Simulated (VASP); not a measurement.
Input of a VASP 6.6.1 run:

File INCAR:

```
SYSTEM = Si3Ge
PREC     = Normal         ! precision mode
ENCUT    = 520            ! plane-wave cutoff, eV
EDIFF    = 1E-5           ! SCF threshold, eV
ISMEAR   = 0              ! smearing method
SIGMA    = 0.15           ! smearing width, eV
LREAL    = Auto         
LASPH    = .TRUE.         ! aspherical terms in the spheres
NELM     = 80             ! most SCF steps
ALGO     = Fast           ! electronic algorithm
ISIF     = 2              ! what is computed and relaxed
LWAVE    = .FALSE.        ! write WAVECAR
LCHARG   = .FALSE.        ! write CHGCAR
GGA      = PE             ! functional
NBANDS   = 36             ! bands
```

File KPOINTS:

```
Automatic mesh
0
G
  4 4 4
  0 0 0
```

Contents of POSCAR:

```
Si3Ge
1.0
    3.9121810000      2.2586990000      3.1919700000
   -3.9121810000      2.2586990000      3.1919700000
    0.0000000000     -4.5173980000      3.1919700000
Si Ge
6 2
Direct
    0.6220780000      0.1280130000      0.6220780000
    0.3779220000      0.3779220000      0.8719870000
    0.8719870000      0.3779220000      0.3779220000
    0.3779220000      0.8719870000      0.3779220000
    0.1280130000      0.6220780000      0.6220780000
    0.6220780000      0.6220780000      0.1280130000
    0.8718210000      0.8718210000      0.8718210000
    0.1281790000      0.1281790000      0.1281790000
```

Potentials or basis: VASP PAW PBE potentials, release 64 (Si, Ge_d).

Run with:

```console
$ cat potpaw_PBE.64/Si/POTCAR potpaw_PBE.64/Ge_d/POTCAR > POTCAR
$ mpirun -np 1 vasp_std > vasp.out
```

Q: What does it give for the band gap on the k mesh?

A: 0.44 eV, direct.

Q: Predict the pressure.

A: -0.9 GPa.

Q: What does it give for the largest force?

A: 0.011 eV/Å.

Forces in eV/Å, atoms in the order of the input:
```
Si  -0.007  0.004 -0.006
Si   0.000  0.008  0.006
Si  -0.007 -0.004  0.006
Si   0.007 -0.004  0.006
Si   0.007  0.004 -0.006
Si   0.000 -0.008 -0.006
Ge   0.000  0.000  0.000
Ge   0.000  0.000  0.000
```

A k mesh can miss the band edges.

Cost: the PBE single point behind this (8 atoms in its input) took 57 s of wall time on one MPI rank of Intel Xeon Platinum 8375C (Ice Lake). The host was shared with other jobs, which can slow a run.

A second look at the settings:

There is a warning in the output of the VASP run above:

```
You have a (more or less) 'small supercell' and for smaller cells
it is recommended to use the reciprocal-space projection scheme!
The real-space optimization is not efficient for small cells and it
is also less accurate ...
Therefore, set LREAL=.FALSE. in the INCAR file.
```

LREAL = Auto evaluates the projectors on a real-space grid. That approximation is meant to save time in large cells, and LREAL = .FALSE. avoids its error.

The run was repeated with this line in the INCAR, and nothing else changed:

```
LREAL = .FALSE.
```

The warning no longer appears.

|  | first run | second run |
| --- | --- | --- |
| gap on the k mesh (eV) | 0.44 | 0.44 |
| largest force on an atom (eV/Å) | 0.011 | 0.002 |

Here the changes are small in absolute terms, which could only be known by checking.

Both runs used VASP 6.6.1, the later one in a build with local bug fixes. The second took 25 s on one core of an Intel Xeon 6975P-C, on a shared host.
